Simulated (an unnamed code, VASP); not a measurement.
# Cross-check of WO2 between VASP and the unnamed code, part 3 of 3

Wanted: the spread between two codes on one cell, functional and k mesh. The cell is taken from a series of runs on this material, whose earlier steps may have relaxed, scaled, displaced or heated it; both programs get it as it stands.

VASP 6.6.1 and the unnamed code.

So far: The structure; the unnamed code: zone-centre phonons, LDA, pair 1; VASP: zone-centre phonons, LDA, pair 1; Differences.

### Step 5. VASP: zone-centre phonons, LDA, pair 2

Level of this step: LDA, no spin polarisation; plane waves and PAW (W, O) (VASP).

Second derivatives magnify differences that forces hide, and they need a tight electronic threshold.

Input file INCAR:

```
SYSTEM = WO2
PREC = Accurate
ENCUT = 600
EDIFF = 1E-08
NELM = 120
ISMEAR = 0
SIGMA = 0.01
LREAL = .FALSE.
ALGO = Normal
GGA = CA
NBANDS = 15
LASPH = .TRUE.
LORBIT = 11
LWAVE = .FALSE.
LCHARG = .FALSE.
ISIF = 2
LDIPOL = .TRUE.
IDIPOL = 3
DIPOL = 0.5 0.5 0.348
LVHAR = .TRUE.
IBRION = 8
GGA_COMPAT = .FALSE.
EFERMI = MIDGAP
NELMDL = -8
KPAR = 2
```

Input file POSCAR:

```
WO2
1.0
    2.8765077715      0.0000000000      0.0000000000
   -1.4382538858      2.4911288043      0.0000000000
    0.0000000000      0.0000000000     28.7000000000
W O
1 2
Direct
    0.3333333333      0.6666666667      0.3484320557
    0.6666666667      0.3333333333      0.3900254476
    0.6666666667      0.3333333333      0.3068386639
```

Input file KPOINTS:

```
Automatic mesh
0
Gamma
12 12 1
0 0 0
```

PAW data sets: W and O (LDA family, release 64).

Started as:

```console
> mpirun -np 2 vasp_std
```

Numbers of over 12 decimals in the logs are rounded to 6 here.

The program printed:

```text
[... set-up lines as in an earlier step ...]
 entering main loop
       N       E                     dE             d eps       ncg     rms          rms(c)
DAV:   1     0.180585087003E+03    0.18059E+03   -0.70418E+03   570   0.986E+02
DAV:   2    -0.134332816381E+02   -0.19402E+03   -0.17916E+03   996   0.214E+02
DAV:   3    -0.358124501110E+02   -0.22379E+02   -0.22179E+02   808   0.975E+01
DAV:   4    -0.361580669880E+02   -0.34562E+00   -0.34429E+00   689   0.145E+01
[...]
DAV:  26    -0.314607874069E+02   -0.19091E-07   -0.70041E-11   579   0.547E-05    0.278E-05
DAV:  27    -0.314607874340E+02   -0.27099E-07   -0.61280E-11   467   0.512E-05    0.354E-05
DAV:  28    -0.314607874394E+02   -0.53753E-08    0.37733E-11   572   0.259E-05
   1 F= -.31460787E+02 E0= -.31460787E+02  d E =0.000000E+00
 Linear response reoptimize wavefunctions to high precision
DAV:   1    -0.314607874477E+02   -0.82573E-08    0.31999E-11   453   0.268E-05
DAV:   2    -0.314607874477E+02   -0.33651E-10    0.56278E-11   600   0.657E-06
 Linear response DOF=           4
 Linear response progress:
[...]
RMM:   9    -0.345131292880E+00   -0.46776E-06   -0.54472E-08  3912   0.927E-05    0.398E-05
RMM:  10    -0.345131512988E+00   -0.22011E-06   -0.43500E-08  3863   0.522E-05    0.665E-06
RMM:  11    -0.345131509127E+00    0.38612E-08   -0.20193E-08  4011   0.285E-05    0.256E-06
 first order change of Fermi-energy   0.13136E-03
 force on displaced ion       2 direction 1 : -12.638  -0.000   0.001
 Linear response progress:
  Degree of freedom:   4/  4
       N       E                     dE             d eps       ncg     rms          rms(c)
RMM:   1    -0.435789304859E+00   -0.43579E+00    0.14728E-01  1359   0.466E+00
RMM:   2    -0.390577665799E+00    0.45212E-01   -0.17361E-02   939   0.110E+00    0.662E-01
RMM:   3    -0.389588755601E+00    0.98891E-03   -0.14129E-02   951   0.735E-01    0.391E-01
RMM:   4    -0.388578888487E+00    0.10099E-02   -0.38884E-03   951   0.398E-01    0.247E-01
[...]
RMM:  18    -0.389304117285E+00    0.13441E-06    0.50605E-08  1025   0.560E-05    0.177E-06
RMM:  19    -0.389304069131E+00    0.48154E-07    0.23717E-08   994   0.381E-05    0.130E-06
RMM:  20    -0.389304077373E+00   -0.82421E-08    0.27895E-08   945   0.350E-05    0.587E-07
 first order change of Fermi-energy  -0.16205E+01
 force on displaced ion       2 direction 3 :   0.000   0.000 -29.114
 Linear response finished
```

OUTCAR, selected parts (step 5):

```text
  Total       -4.3053827     -4.3053827      0.2642962      0.0000000      0.0000000      0.0000000
  in kB      -33.5412088    -33.5412088      2.0590075      0.0000000      0.0000000      0.0000000
  external PRESSURE =     -21.6744700 kB  Pullay stress =       0.0000000 kB

 POSITION                                       TOTAL-FORCE (eV/Angst)
 -----------------------------------------------------------------------------------
     -0.00000      1.66075     10.00000         0.000000     -0.000000     -0.000000
      1.43825      0.83038     11.19373        -0.000000      0.000000      0.146833
      1.43825      0.83038      8.80627        -0.000000      0.000000     -0.146833
 -----------------------------------------------------------------------------------
    total drift:                               -0.000000      0.000000      0.000086

[... 2 further parts left out ...]
```

### Step 6. The unnamed code: zone-centre phonons, LDA, pair 2

The same cell, functional (in two slightly different forms) and mesh now go to the unnamed code, which takes its cutoff from its data sets.

The cell is taken from a series of runs on this material, whose earlier steps may have relaxed, scaled, displaced or heated it; both programs get it as it stands.

Input file input.yaml:

```yaml
crystal:
  lattice:
    - [2.8765077715, 0.0, 0.0]
    - [-1.4382538858, 2.4911288043, 0.0]
    - [0.0, 0.0, 28.7]
  atoms:
    - { symbol: W, position: [0.3333333333, 0.6666666667, 0.3484320557] }
    - { symbol: O, position: [0.6666666667, 0.3333333333, 0.3900254476] }
    - { symbol: O, position: [0.6666666667, 0.3333333333, 0.3068386639] }
  periodic: [true, true, false]
kpoints:
  mp_grid: { grid: [12, 12, 1] }
hamiltonian:
  xc: lda
  pseudopotentials: { kind: paw, paw: { folder: soft_1 }, xc_functional: pbe }
scf:
  occupations: { method: fixed }
output:
  eigenvalues: true
phonons:
  method: dfpt
```

Started as:

```console
> dft run input.yaml --threads 4 --pin off --max-ram 16384MiB --backend cpu --events-out ev --progress --plain --runs-dir out
```

The program printed:

```text
[...]
Crystal: 3 atoms, lattice volume = 205.657 Å³
Basis set: ecut = 420 eV, 4031 PW (Γ), exchange–correlation on 40×40×384 points (8 copies of the dense FFT grid, shifted against one another)
Bands: 17, of which v1, the nominal top of the filled ones, is band 13 counted from 1 (12 counted from 0)
Symmetry: 12 space group operations
[...]
k-point 2: bands = [... 9 lower, -11.9266, -11.7777, -9.6780, -7.2384, -4.3867, -4.0799, -3.9448, -3.1713]
  k-point 42: bands = [... 9 lower, -11.5457, -11.5076, -9.8848, -8.6752, -4.5438, -2.9620, -2.6798, -1.5692]
[...]
ASR residual: 6.997e-5 → 0.000e0 eV/Å²; symmetrization residual: 1.722e-5 eV/Å²
[...]
ASR residual per site (eV/Å²): 5.33e-5 6.83e-5 7.00e-5
  Γ frequencies (cm⁻¹): 0.00 0.00 0.00 467.10 467.10 467.73 467.73 674.94 719.77
[...]
[key lines of the parts left out:]
SCF converged after 11 iterations
Free energy (F): -11242.029307 eV
Fermi energy:    -6.253790 eV
```

Elapsed: 24 s, on 4 threads of Arm Neoverse V2, shared host; peak memory 0.75 GiB.

### Step 7. Side by side

What differs besides the data sets and the points named for the pairs above, as far as they apply: the data sets hold 26 valence electrons in the unnamed code (on its PAW soft_1 files) and 18 in VASP. Total energies have different zeros and are not compared.

Compared:

```csv
quantity,unnamed code,VASP,difference
frequency 8 of the sorted lists (cm⁻¹),674.9,721.4,-46.4
```

That frequency is where the two lists differ most. Here are all the zone-centre modes by rising frequency (cm⁻¹; imaginary ones negative). Three are rigid translations and should lie at zero:

```csv
program,modes
unnamed code,"0.0, 0.0, 0.0, 467.1, 467.1, 467.7, 467.7, 674.9, 719.8"
VASP,"-25.6, -0.1, -0.1, 480.1, 480.1, 483.6, 483.6, 721.4, 730.6"
```

Not compared: the zone-centre modes one by one (VASP has an acoustic mode far from zero). Where the cell holds vacuum, a pressure given here is an average over it and none of the material.

### Step 8. VASP: zone-centre phonons, LDA, pair 3

Second derivatives magnify differences that forces hide, and they need a tight electronic threshold.

INCAR is that of step 5.

Input file POSCAR:

```
WO2
1.0
    2.9044350314      0.0000000000      0.0000000000
   -1.4522175157      2.5153145208      0.0000000000
    0.0000000000      0.0000000000     28.7000000000
W O
1 2
Direct
    0.3333333333      0.6666666667      0.3484320557
    0.6666666667      0.3333333333      0.3897936974
    0.6666666667      0.3333333333      0.3070704141
```

KPOINTS is that of step 5.

Started as:

```console
> mpirun -np 2 vasp_std
```

The program printed:

```text
[... set-up lines as in an earlier step ...]
 entering main loop
       N       E                     dE             d eps       ncg     rms          rms(c)
DAV:   1     0.172656089214E+03    0.17266E+03   -0.68969E+03   578   0.977E+02
DAV:   2    -0.115678812075E+02   -0.18422E+03   -0.16909E+03  1003   0.209E+02
DAV:   3    -0.357624830908E+02   -0.24195E+02   -0.23967E+02   822   0.995E+01
DAV:   4    -0.361627826275E+02   -0.40030E+00   -0.39899E+00   661   0.153E+01
[...]
DAV:  26    -0.313638976213E+02   -0.21668E-07   -0.38726E-11   663   0.555E-05    0.150E-05
DAV:  27    -0.313638976529E+02   -0.31596E-07   -0.30187E-11   432   0.573E-05    0.447E-05
DAV:  28    -0.313638976598E+02   -0.68712E-08    0.43126E-11   579   0.260E-05
   1 F= -.31363898E+02 E0= -.31363898E+02  d E =0.000000E+00
 Linear response reoptimize wavefunctions to high precision
DAV:   1    -0.313638976680E+02   -0.82468E-08    0.49838E-11   446   0.257E-05
DAV:   2    -0.313638976679E+02    0.56389E-10    0.59855E-11   579   0.585E-06
 Linear response DOF=           4
 Linear response progress:
[...]
RMM:   9    -0.345414478724E+00   -0.48366E-06    0.36691E-08  3913   0.115E-04    0.388E-05
RMM:  10    -0.345414681375E+00   -0.20265E-06    0.31669E-08  3871   0.740E-05    0.702E-06
RMM:  11    -0.345414676650E+00    0.47247E-08    0.47240E-08  3956   0.490E-05    0.273E-06
 first order change of Fermi-energy   0.12817E-03
 force on displaced ion       2 direction 1 : -11.886   0.001   0.001
 Linear response progress:
  Degree of freedom:   4/  4
       N       E                     dE             d eps       ncg     rms          rms(c)
RMM:   1    -0.433849283464E+00   -0.43385E+00    0.13911E-01  1351   0.462E+00
RMM:   2    -0.389717188460E+00    0.44132E-01   -0.17365E-02   937   0.108E+00    0.641E-01
RMM:   3    -0.388777259263E+00    0.93993E-03   -0.13855E-02   943   0.727E-01    0.380E-01
RMM:   4    -0.387736790449E+00    0.10405E-02   -0.35924E-03   949   0.391E-01    0.238E-01
[...]
RMM:  18    -0.388480439691E+00    0.13579E-06    0.32994E-08  1021   0.576E-05    0.165E-06
RMM:  19    -0.388480384182E+00    0.55508E-07    0.13504E-08   982   0.384E-05    0.131E-06
RMM:  20    -0.388480387793E+00   -0.36110E-08    0.23101E-09   922   0.353E-05    0.555E-07
 first order change of Fermi-energy  -0.15595E+01
 force on displaced ion       2 direction 3 :   0.000   0.000 -28.363
 Linear response finished
```

OUTCAR, selected parts (step 8):

```text
  Total       -5.6967514     -5.6967514      0.2149377      0.0000000      0.0000000      0.0000000
  in kB      -43.5313356    -43.5313356      1.6424319      0.0000000      0.0000000      0.0000000
  external PRESSURE =     -28.4734131 kB  Pullay stress =       0.0000000 kB

 POSITION                                       TOTAL-FORCE (eV/Angst)
 -----------------------------------------------------------------------------------
     -0.00000      1.67688     10.00000        -0.000000      0.000000     -0.000000
      1.45222      0.83844     11.18708         0.000000     -0.000000      0.126851
      1.45222      0.83844      8.81292         0.000000     -0.000000     -0.126851
 -----------------------------------------------------------------------------------
    total drift:                               -0.000000      0.000000      0.000106

[... 1 part as in an earlier step ...]

[... 1 further part left out ...]
```

### Step 9. The unnamed code: zone-centre phonons, LDA, pair 3

The same cell, functional (in two slightly different forms) and mesh now go to the unnamed code, which takes its cutoff from its data sets.

The cell is taken from a series of runs on this material, whose earlier steps may have relaxed, scaled, displaced or heated it; both programs get it as it stands.

input.yaml, the sections that differ from step 6:

```yaml
crystal:
  lattice:
    - [2.9044350314, 0.0, 0.0]
    - [-1.4522175157, 2.5153145208, 0.0]
    - [0.0, 0.0, 28.7]
  atoms:
    - { symbol: W, position: [0.3333333333, 0.6666666667, 0.3484320557] }
    - { symbol: O, position: [0.6666666667, 0.3333333333, 0.3897936974] }
    - { symbol: O, position: [0.6666666667, 0.3333333333, 0.3070704141] }
  periodic: [true, true, false]
# kpoints, hamiltonian, scf, output, phonons: as in step 6
```

Started as:

```console
> dft run input.yaml --threads 4 --pin off --max-ram 16384MiB --backend cpu --events-out ev --progress --plain --runs-dir out
```

The program printed:

```text
[...]
Crystal: 3 atoms, lattice volume = 209.670 Å³
Basis set: ecut = 420 eV, 4079 PW (Γ), exchange–correlation on 40×40×384 points (8 copies of the dense FFT grid, shifted against one another)
Bands: 17, of which v1, the nominal top of the filled ones, is band 13 counted from 1 (12 counted from 0)
Symmetry: 12 space group operations
[...]
k-point 2: bands = [... 9 lower, -11.8719, -11.7613, -9.5946, -7.1733, -4.3932, -4.1780, -3.9336, -3.2803]
  k-point 42: bands = [... 9 lower, -11.4976, -11.4825, -9.7952, -8.6355, -4.6782, -3.1330, -2.8057, -1.6523]
[...]
ASR residual: 1.757e-4 → 0.000e0 eV/Å²; symmetrization residual: 5.112e-6 eV/Å²
[...]
ASR residual per site (eV/Å²): 1.19e-4 1.73e-4 1.76e-4
  Γ frequencies (cm⁻¹): 0.00 0.00 0.00 452.25 452.25 454.07 454.07 659.34 716.63
[...]
[key lines of the parts left out:]
SCF converged after 11 iterations
Free energy (F): -11241.929416 eV
Fermi energy:    -6.178806 eV
```

Elapsed: 24 s, on 4 threads of Arm Neoverse V2, shared host; peak memory 0.76 GiB.

### Step 10. Comparison

What differs besides the data sets and the points named for the pairs above, as far as they apply: the data sets hold 26 valence electrons in the unnamed code (on its PAW soft_1 files) and 18 in VASP. Total energies have different zeros and are not compared.

The two programs side by side:

```csv
quantity,unnamed code,VASP,difference
frequency 8 of the sorted lists (cm⁻¹),659.3,705.2,-45.9
```

That frequency is where the two lists differ most. Here are all the zone-centre modes by rising frequency (cm⁻¹; imaginary ones negative). Three are rigid translations and should lie at zero:

```csv
program,modes
unnamed code,"0.0, 0.0, 0.0, 452.2, 452.2, 454.1, 454.1, 659.3, 716.6"
VASP,"-25.7, -0.1, -0.1, 466.5, 466.5, 467.8, 467.8, 705.2, 726.8"
```

Not compared: the zone-centre modes one by one (VASP has an acoustic mode far from zero). Where the cell holds vacuum, a pressure given here is an average over it and none of the material.

### Step 11. Outcome

```yaml
difference_in_frequency_8_of_the_sorted_lists_zone_centre_phonons_lda_pair_1: -47 cm⁻¹
difference_in_frequency_8_of_the_sorted_lists_zone_centre_phonons_lda_pair_2: -46 cm⁻¹
difference_in_frequency_8_of_the_sorted_lists_zone_centre_phonons_lda_pair_3: -46 cm⁻¹
```

In words: The difference in frequency 8 of the sorted lists is -47 cm⁻¹ (zone-centre phonons, LDA, pair 1). The data sets hold unlike numbers of valence electrons (26 in the unnamed code and 18 in VASP), so part of the differences may come from the potentials. What causes the difference of the zone-centre phonons, LDA, pair 1 pair stays open here. What causes the difference of the zone-centre phonons, LDA, pair 2 pair stays open here. What causes the difference of the zone-centre phonons, LDA, pair 3 pair stays open here. How closely two codes agree says nothing of how well the functional describes the real material.

### A fault in the set-up: the dipole correction in a response run

Step 3, named below, is in an earlier part.

The input of VASP's phonon run in step 8 combines linear response (IBRION = 8) with the dipole correction (LDIPOL). VASP doesn't warn of that, but in this version the combination can spoil the modes that move atoms along the normal. The modes show it: a free slab can be moved in any direction at no cost, so three of them must be zero, yet only two lie within 10 cm⁻¹ of zero.

The rerun leaves the dipole correction out. Changes to INCAR:

```diff
-LDIPOL = .TRUE.
-IDIPOL = 3
-DIPOL = 0.5 0.5 0.348
-LVHAR = .TRUE.
-KPAR = 2
+KPAR = 4
```

KPAR shares the k points among the ranks. The runs side by side:

| run | LDIPOL |
| --- | --- |
| first run | on |
| rerun | off |
| finite displacements | on |

The modes in cm⁻¹, with imaginary ones negative and each column sorted, so that a row need not be the same vibration throughout:

| no. | first run | rerun | finite displacements | unnamed code, unchanged |
| --- | --- | --- | --- | --- |
| 1 | -25.7 | -0.1 | -0.1 | 0.0 |
| 2 | -0.1 | -0.1 | 0.0 | 0.0 |
| 3 | -0.1 | 0.0 | 0.0 | 0.0 |
| 4 | 466.5 | 466.5 | 466.6 | 452.2 |
| 5 | 466.5 | 466.5 | 466.6 | 452.2 |
| 6 | 467.8 | 467.8 | 467.9 | 454.1 |
| 7 | 467.8 | 467.8 | 467.9 | 454.1 |
| 8 | 705.2 | 664.9 | 666.2 | 659.3 |
| 9 | 726.8 | 725.9 | 725.8 | 716.6 |

Finite displacements (IBRION = 6) are an independent check, and do work with the dipole correction. Row by row, the rerun and that check differ by at most 1.3 cm⁻¹. The first run was on 2 MPI ranks of Intel Xeon Platinum 8375C at 2.90GHz (Ice Lake), shared host. The new runs used another build of VASP 6.6.1, on 4 MPI ranks of AMD EPYC (Zen 4) in a virtual machine, shared host.

Other runs of this study shared this setting, and were rerun too (modes are numbered from the lowest):

| run | quantity | first | rerun |
| --- | --- | --- | --- |
| LDA phonon run, first cell vector 2.793 Å (step 3) | mode 1 (cm⁻¹) | -25.7 | -0.1 |
|  | mode 8 (cm⁻¹) | 732.3 | 692.6 |
| LDA phonon run, first cell vector 2.877 Å (step 5) | mode 1 (cm⁻¹) | -25.6 | -0.1 |
|  | mode 8 (cm⁻¹) | 721.4 | 681.2 |

Row by row, the first run and the rerun differ most at no. 1 (-25.7 against -0.1 cm⁻¹) and no. 8 (705.2 against 664.9 cm⁻¹). Row by row, the rerun and the unnamed code differ most at no. 4 (466.5 against 452.2 cm⁻¹), no. 5 (466.5 against 452.2 cm⁻¹) and no. 6 (467.8 against 454.1 cm⁻¹). The new values replace the first ones. The other numbers above are still those of the first settings.

[Lines on the potential files, build, host, timing and source positions are cut from VASP's logs without a mark.]

[Logs are printed without paths, hosts, clocks, repeated set-up lines and the standing remarks that a program may print on its own settings, such as how far it seeks lower states.]

[Hosts, paths, dates, database ids (printed as entryN), source tags and the programs' standing remarks are cut or masked in the printed files.]

[VASP runs that did not converge can be left out without a line of their own.]
